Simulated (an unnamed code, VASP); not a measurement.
## Cross-check of InTe between VASP and the unnamed code

One calculation is typed for both programs; each brings its own data sets. How far apart do they land? The cell is taken from a series of runs on this material, whose earlier steps may have relaxed, scaled, displaced or heated it; both programs get it as it stands.

Method: plane waves, with VASP 6.6.1 beside it; PBE, in the unnamed code.

**1. Set-up**

The cell holds 4 atoms: 2 In and 2 Te. Its edges and angles: a = 4.296 Å, b = 4.361 Å, c = 34.500 Å, α = 90.0°, β = 90.0°, γ = 119.5°. Vacuum lies along c.

Coordinates:

```cif
data_structure
_symmetry_space_group_name_H-M 'P 1'
_symmetry_Int_Tables_number 1
_cell_length_a 4.2956
_cell_length_b 4.3615
_cell_length_c 34.5000
_cell_angle_alpha 90.000
_cell_angle_beta 90.000
_cell_angle_gamma 119.501
_cell_volume 562.56
loop_
_atom_site_label
_atom_site_type_symbol
_atom_site_fract_x
_atom_site_fract_y
_atom_site_fract_z
_atom_site_occupancy
In1 In 0.33453 0.66906 0.35970 1
In2 In 0.33453 0.66906 0.27798 1
Te3 Te 0.66547 0.33094 0.40047 1
Te4 Te 0.66547 0.33094 0.23721 1
```

**2. VASP: zone-centre phonons, PBE**

Second derivatives magnify differences that forces hide, and they need a tight electronic threshold.

Lines of VASP's logs that name or quote its potential files are left out.

File INCAR:

```
SYSTEM = InTe
PREC = Accurate
ENCUT = 500
EDIFF = 1E-08
NELM = 120
ISMEAR = 0
SIGMA = 0.01
LREAL = .FALSE.
ALGO = Normal
GGA = PE
NBANDS = 25
LORBIT = 11
LWAVE = .FALSE.
LCHARG = .FALSE.
ISIF = 2
LDIPOL = .TRUE.
IDIPOL = 3
DIPOL = 0.5 0.5 0.319
LVHAR = .TRUE.
IBRION = 8
LASPH = .TRUE.
GGA_COMPAT = .FALSE.
EFERMI = MIDGAP
NELMDL = -8
KPAR = 2
```

File POSCAR:

```
InTe
1.0
    4.2955745552      0.0000000000      0.0000000000
   -2.1477872776      3.7959966211      0.0000000000
    0.0000000000      0.0000000000     34.5000080000
In Te
2 2
Direct
    0.3345279566      0.6690559132      0.3597000432
    0.3345279566      0.6690559132      0.2779809683
    0.6654720434      0.3309440868      0.4004661855
    0.6654720434      0.3309440868      0.2372148260
```

File KPOINTS:

```
Automatic mesh
0
Gamma
9 9 1
0 0 0
```

Potentials, in the order of the species: In_d and Te (PBE family, release 64).

Started as:

```sh
> mpirun -np 2 vasp_std
```

Numbers of over 12 decimals in the logs are rounded to 6 here.

What it wrote:

```text
[banner, memory and clock lines left out]
running    2 mpi-ranks, on    1 nodes
 distrk:  each k-point on    1 cores,    2 groups
 distr:  one band on    1 cores,    1 groups

 POSCAR found type information on POSCAR InTe
 POSCAR found :  2 types and       4 ions
 LDA part: xc-table for (Slater+PW92), standard interpolation
 POSCAR, INCAR and KPOINTS ok, starting setup
 FFT: planning ... GRIDC
 FFT: planning ... GRID_SOFT
 FFT: planning ... GRID
 WAVECAR not read
 entering main loop
       N       E                     dE             d eps       ncg     rms          rms(c)
DAV:   1     0.279445547240E+03    0.27945E+03   -0.13850E+04  1418   0.109E+03
DAV:   2     0.129145163156E+02   -0.26653E+03   -0.26283E+03  1502   0.272E+02
DAV:   3    -0.119988512379E+02   -0.24913E+02   -0.24819E+02  1624   0.109E+02
DAV:   4    -0.129288282706E+02   -0.92998E+00   -0.92948E+00  1670   0.251E+01
DAV:   5    -0.129519797680E+02   -0.23151E-01   -0.23151E-01  1960   0.368E+00
DAV:   6    -0.129527404993E+02   -0.76073E-03   -0.76073E-03  1948   0.543E-01
DAV:   7    -0.129527677259E+02   -0.27227E-04   -0.27226E-04  1964   0.976E-02
DAV:   8    -0.129527689318E+02   -0.12060E-05   -0.12058E-05  1932   0.187E-02    0.722E+00
DAV:   9    -0.127722681413E+02    0.18050E+00   -0.39672E-01  1608   0.772E+00    0.467E+00
DAV:  10    -0.127597840990E+02    0.12484E-01   -0.30446E-01  1855   0.398E+00    0.107E+00
DAV:  11    -0.127542402084E+02    0.55439E-02   -0.27282E-02  1678   0.182E+00    0.737E-01
DAV:  12    -0.127544099929E+02   -0.16978E-03   -0.37467E-03  1674   0.372E-01    0.274E-01
DAV:  13    -0.127546314103E+02   -0.22142E-03   -0.51909E-04  1618   0.149E-01    0.582E-02
DAV:  14    -0.127547222421E+02   -0.90832E-04   -0.15368E-04  1482   0.639E-02    0.356E-02
[...]
DAV:  23    -0.127550040076E+02   -0.29906E-05   -0.43402E-08  1188   0.544E-04    0.206E-04
DAV:  24    -0.127550045669E+02   -0.55933E-06   -0.23831E-08  1177   0.445E-04    0.140E-04
DAV:  25    -0.127550051865E+02   -0.61963E-06   -0.30227E-09  1006   0.199E-04    0.448E-05
DAV:  26    -0.127550057414E+02   -0.55486E-06   -0.52544E-09  1029   0.242E-04    0.976E-05
DAV:  27    -0.127550060048E+02   -0.26336E-06   -0.11098E-09  1043   0.185E-04    0.266E-05
DAV:  28    -0.127550060482E+02   -0.43455E-07    0.24611E-09  1132   0.739E-05    0.319E-05
DAV:  29    -0.127550060650E+02   -0.16792E-07    0.26775E-09   863   0.426E-05    0.273E-05
DAV:  30    -0.127550060749E+02   -0.98848E-08    0.26802E-09   902   0.317E-05
   1 F= -.12755006E+02 E0= -.12755006E+02  d E =0.000000E+00
 Linear response reoptimize wavefunctions to high precision
DAV:   1    -0.127550060775E+02   -0.25739E-08    0.26943E-09  1002   0.249E-05
DAV:   2    -0.127550060774E+02    0.25466E-10    0.27135E-09   805   0.134E-05
DAV:   3    -0.127550060774E+02    0.27285E-10    0.26939E-09   741   0.908E-06
 Linear response DOF=           6
 Linear response progress:
  Degree of freedom:   1/  6
       N       E                     dE             d eps       ncg     rms          rms(c)
RMM:   1    -0.231807260143E+00   -0.23181E+00   -0.12584E-01  2956   0.415E+00
RMM:   2    -0.234295840107E+00   -0.24886E-02   -0.15262E-02  3399   0.889E-01    0.929E-02
RMM:   3    -0.234330714072E+00   -0.34874E-04   -0.18465E-03  3711   0.288E-01    0.420E-02
RMM:   4    -0.234199129694E+00    0.13158E-03   -0.17085E-04  3863   0.997E-02    0.270E-02
RMM:   5    -0.234171653423E+00    0.27476E-04   -0.27717E-05  3802   0.365E-02    0.554E-03
RMM:   6    -0.234156370208E+00    0.15283E-04   -0.42915E-06  3979   0.144E-02    0.163E-03
RMM:   7    -0.234153108280E+00    0.32619E-05   -0.83833E-07  3978   0.509E-03    0.683E-04
RMM:   8    -0.234150936738E+00    0.21715E-05    0.16507E-07  4005   0.230E-03    0.225E-04
RMM:   9    -0.234151014589E+00   -0.77850E-07    0.10037E-08  4290   0.103E-03    0.166E-04
RMM:  10    -0.234151017074E+00   -0.24853E-08   -0.16400E-07  4219   0.532E-04    0.597E-05
RMM:  11    -0.234151067315E+00   -0.50241E-07   -0.15933E-07  4147   0.297E-04    0.809E-05
RMM:  12    -0.234151061637E+00    0.56777E-08    0.15838E-08  4335   0.170E-04    0.101E-04
 first order change of Fermi-energy  -0.22096E-04
[...]
RMM:   4    -0.234420871448E+00    0.12904E-03   -0.17653E-04  2345   0.982E-02    0.275E-02
RMM:   5    -0.234391618928E+00    0.29253E-04   -0.33602E-05  2339   0.366E-02    0.564E-03
RMM:   6    -0.234377650449E+00    0.13968E-04   -0.94639E-06  2429   0.140E-02    0.180E-03
RMM:   7    -0.234376051609E+00    0.15988E-05   -0.38613E-06  2457   0.501E-03    0.121E-03
RMM:   8    -0.234372881150E+00    0.31705E-05   -0.13343E-06  2301   0.231E-03    0.319E-04
RMM:   9    -0.234372913787E+00   -0.32636E-07   -0.56023E-07  2567   0.987E-04    0.219E-04
RMM:  10    -0.234372806978E+00    0.10681E-06   -0.15042E-07  2642   0.500E-04    0.214E-04
RMM:  11    -0.234372734882E+00    0.72096E-07   -0.12420E-07  2330   0.273E-04    0.652E-05
RMM:  12    -0.234372787722E+00   -0.52840E-07   -0.10128E-07  2551   0.162E-04    0.335E-05
RMM:  13    -0.234372777010E+00    0.10712E-07   -0.49298E-08  2630   0.952E-05    0.357E-05
RMM:  14    -0.234372788669E+00   -0.11660E-07    0.28005E-08  2436   0.610E-05    0.617E-05
RMM:  15    -0.234372728767E+00    0.59902E-07   -0.78649E-09  2119   0.479E-05    0.146E-05
[...]
RMM:  12    -0.245266894442E+00   -0.18194E-04   -0.11614E-06  2078   0.483E-03    0.275E-03
RMM:  13    -0.245276549204E+00   -0.96548E-05   -0.18737E-06  2324   0.352E-03    0.456E-03
RMM:  14    -0.245275118302E+00    0.14309E-05    0.41488E-07  2244   0.159E-03    0.272E-03
[...]
RMM:  20    -0.245281664284E+00   -0.11454E-07    0.20365E-08  2305   0.218E-04    0.491E-05
RMM:  21    -0.245281548387E+00    0.11590E-06   -0.13947E-08  2456   0.112E-04    0.528E-05
RMM:  22    -0.245281459547E+00    0.88840E-07   -0.17730E-08  2276   0.817E-05    0.784E-05
RMM:  23    -0.245281265810E+00    0.19374E-06    0.64263E-08  2467   0.654E-05    0.174E-05
RMM:  24    -0.245281161769E+00    0.10404E-06    0.28565E-08  2445   0.423E-05    0.157E-05
RMM:  25    -0.245281108763E+00    0.53006E-07   -0.15793E-09  2495   0.280E-05    0.694E-06
RMM:  26    -0.245281093547E+00    0.15215E-07    0.64925E-09  2523   0.208E-05    0.382E-06
RMM:  27    -0.245281088029E+00    0.55183E-08   -0.34664E-09  2386   0.173E-05    0.370E-06
 first order change of Fermi-energy   0.41345E+00
 force on displaced ion       1 direction 3 :   0.000   0.101  -5.932
 Linear response progress:
  Degree of freedom:   4/  6
       N       E                     dE             d eps       ncg     rms          rms(c)
RMM:   1    -0.469310981171E-01   -0.46931E-01    0.55355E-02  3943   0.102E+00
RMM:   2    -0.451318834718E-01    0.17992E-02    0.67642E-04  3382   0.407E-01    0.940E-02
RMM:   3    -0.457381080966E-01   -0.60622E-03   -0.12582E-03  3899   0.150E-01    0.419E-02
RMM:   4    -0.458427823679E-01   -0.10467E-03   -0.10215E-04  3849   0.556E-02    0.269E-02
RMM:   5    -0.459022159348E-01   -0.59434E-04   -0.11923E-05  3789   0.213E-02    0.744E-03
RMM:   6    -0.459075732409E-01   -0.53573E-05   -0.19827E-06  3805   0.762E-03    0.326E-03
RMM:   7    -0.459038793918E-01    0.36938E-05   -0.32099E-07  3708   0.325E-03    0.623E-04
RMM:   8    -0.459051897302E-01   -0.13103E-05   -0.80832E-08  3969   0.102E-03    0.563E-04
RMM:   9    -0.459051686370E-01    0.21093E-07    0.20086E-07  4318   0.345E-04    0.685E-04
RMM:  10    -0.459055750810E-01   -0.40644E-06   -0.31388E-07  3613   0.218E-04    0.506E-04
RMM:  11    -0.459055300346E-01    0.45046E-07    0.10114E-07  3184   0.127E-04    0.296E-04
RMM:  12    -0.459055285446E-01    0.14900E-08   -0.17099E-07  4085   0.588E-05    0.271E-04
RMM:  13    -0.459055321907E-01   -0.36461E-08   -0.10214E-07  3921   0.276E-05    0.208E-04
RMM:  14    -0.459055426644E-01   -0.10474E-07   -0.51465E-08  3798   0.171E-05    0.147E-04
RMM:  15    -0.459055400757E-01    0.25888E-08   -0.30028E-08  3718   0.126E-05    0.118E-04
 first order change of Fermi-energy  -0.14128E-03
 force on displaced ion       3 direction 1 :  -4.211  -0.003   0.001
 Linear response progress:
  Degree of freedom:   5/  6
       N       E                     dE             d eps       ncg     rms          rms(c)
RMM:   1    -0.472800266227E-01   -0.47280E-01    0.56107E-02  2369   0.103E+00
RMM:   2    -0.453839766407E-01    0.18960E-02    0.59081E-04  2077   0.412E-01    0.963E-02
RMM:   3    -0.460004372151E-01   -0.61646E-03   -0.12767E-03  2385   0.151E-01    0.432E-02
RMM:   4    -0.461079819618E-01   -0.10754E-03   -0.10814E-04  2345   0.567E-02    0.263E-02
RMM:   5    -0.461711795148E-01   -0.63198E-04   -0.13873E-05  2312   0.231E-02    0.651E-03
RMM:   6    -0.461702266042E-01    0.95291E-06   -0.18849E-06  2328   0.738E-03    0.338E-03
RMM:   7    -0.461661141767E-01    0.41124E-05   -0.31465E-07  2266   0.325E-03    0.504E-04
RMM:   8    -0.461678327651E-01   -0.17186E-05   -0.51911E-08  2454   0.105E-03    0.636E-04
RMM:   9    -0.461679559412E-01   -0.12318E-06    0.28183E-07  2565   0.380E-04    0.578E-04
RMM:  10    -0.461678060195E-01    0.14992E-06   -0.66862E-08  2020   0.257E-04    0.161E-04
RMM:  11    -0.461680528213E-01   -0.24680E-06   -0.14647E-08  2262   0.108E-04    0.699E-05
RMM:  12    -0.461680579605E-01   -0.51393E-08    0.67012E-09  2554   0.458E-05    0.477E-05
 first order change of Fermi-energy   0.25883E-02
 force on displaced ion       3 direction 2 :   0.000  -4.182   0.084
 Linear response progress:
  Degree of freedom:   6/  6
       N       E                     dE             d eps       ncg     rms          rms(c)
RMM:   1    -0.122513467584E+00   -0.12251E+00   -0.78008E-02  2674   0.490E+00
RMM:   2    -0.798117983878E-01    0.42702E-01   -0.17257E-01  2075   0.278E+00    0.252E-01
RMM:   3    -0.661905812016E-01    0.13621E-01   -0.85490E-03  2045   0.102E+00    0.800E-02
RMM:   4    -0.660635732828E-01    0.12701E-03   -0.10005E-03  1985   0.298E-01    0.458E-02
RMM:   5    -0.660706299890E-01   -0.70567E-05   -0.27506E-04  2384   0.103E-01    0.438E-02
RMM:   6    -0.660889821641E-01   -0.18352E-04   -0.10573E-04  2090   0.513E-02    0.346E-02
RMM:   7    -0.661233558256E-01   -0.34374E-04   -0.42454E-05  2323   0.178E-02    0.128E-02
RMM:   8    -0.661592981477E-01   -0.35942E-04   -0.12507E-05  2300   0.235E-02    0.801E-03
RMM:   9    -0.661733335891E-01   -0.14035E-04   -0.84040E-06  2129   0.703E-03    0.101E-02
RMM:  10    -0.662175695754E-01   -0.44236E-04   -0.57913E-06  2192   0.561E-03    0.904E-03
RMM:  11    -0.662120599700E-01    0.55096E-05   -0.17303E-06  2041   0.393E-03    0.139E-03
RMM:  12    -0.662142280734E-01   -0.21681E-05   -0.15285E-06  2261   0.187E-03    0.167E-03
RMM:  13    -0.662282516289E-01   -0.14024E-04   -0.76922E-07  2078   0.216E-03    0.848E-04
RMM:  14    -0.662436331479E-01   -0.15382E-04   -0.96898E-07  2183   0.140E-03    0.785E-04
[...]
RMM:  20    -0.662491601747E-01    0.37860E-06   -0.61270E-08  2144   0.147E-04    0.198E-04
RMM:  21    -0.662488885603E-01    0.27161E-06    0.62185E-08  2335   0.104E-04    0.137E-04
RMM:  22    -0.662486574954E-01    0.23106E-06    0.62761E-08  2166   0.107E-04    0.341E-05
RMM:  23    -0.662484073266E-01    0.25017E-06    0.93664E-08  2282   0.727E-05    0.321E-05
RMM:  24    -0.662483558318E-01    0.51495E-07    0.51372E-08  2405   0.315E-05    0.140E-05
RMM:  25    -0.662482738702E-01    0.81962E-07    0.35826E-08  2388   0.256E-05    0.497E-06
RMM:  26    -0.662482298203E-01    0.44050E-07    0.50938E-08  2351   0.192E-05    0.459E-06
RMM:  27    -0.662482232751E-01    0.65451E-08    0.52704E-08  2394   0.171E-05    0.279E-06
 first order change of Fermi-energy  -0.26630E+00
 force on displaced ion       3 direction 3 :   0.000   0.075  -7.219
 Linear response finished
```

**Correction: the dipole correction in a response run**

The input of VASP's phonon run in step 2 combines linear response (IBRION = 8) with the dipole correction (LDIPOL). VASP doesn't warn of that, but in this version the combination can spoil the modes that move atoms along the normal. The modes show it: a free slab can be moved in any direction at no cost, so three of them must be zero, yet only two lie within 10 cm⁻¹ of zero.

The rerun leaves the dipole correction out. Changes to INCAR:

```diff
-LDIPOL = .TRUE.
-IDIPOL = 3
-DIPOL = 0.5 0.5 0.319
-LVHAR = .TRUE.
-KPAR = 2
+KPAR = 8
```

KPAR shares the k points among the ranks. Before and after:

| run | LDIPOL |
| --- | --- |
| first run | on |
| rerun | off |
| finite displacements | on |

The modes in cm⁻¹, with imaginary ones negative and each column sorted, so that a row need not be the same vibration throughout:

| no. | first run | rerun | finite displacements |
| --- | --- | --- | --- |
| 1 | -88.1 | -0.5 | -0.3 |
| 2 | -0.2 | -0.2 | -0.1 |
| 3 | -0.1 | -0.1 | -0.1 |
| 4 | 30.8 | 30.9 | 30.7 |
| 5 | 31.5 | 31.6 | 31.5 |
| 6 | 80.6 | 80.5 | 80.5 |
| 7 | 132.0 | 132.0 | 132.0 |
| 8 | 132.7 | 132.7 | 132.7 |
| 9 | 136.5 | 136.5 | 136.5 |
| 10 | 136.9 | 136.9 | 136.8 |
| 11 | 146.2 | 156.2 | 156.3 |
| 12 | 197.0 | 197.1 | 197.0 |

Finite displacements (IBRION = 6) are an independent check, and do work with the dipole correction. Row by row, the rerun and that check differ by at most 0.2 cm⁻¹. The first run was on 2 MPI ranks of Intel Xeon Platinum 8375C at 2.90GHz (Ice Lake), shared host. The new runs used another build of VASP 6.6.1, on 8 MPI ranks of AMD EPYC (Zen 5) in a virtual machine, shared host.

Row by row, the first run and the rerun differ most at no. 1 (-88.1 against -0.5 cm⁻¹) and no. 11 (146.2 against 156.2 cm⁻¹). These values supersede the first ones. Other numbers and conclusions above still rest on the first settings, and may be off too.

[end of part 1 of 2]

[Lines on the potential files, build, host, timing and source positions are cut from VASP's logs without a mark.]

[Logs are printed without paths, hosts, clocks, repeated set-up lines and the standing remarks that a program may print on its own settings, such as how far it seeks lower states.]

[Hosts, paths, dates, database ids (printed as entryN), source tags and the programs' standing remarks are cut or masked in the printed files.]

[VASP runs that did not converge can be left out without a line of their own.]
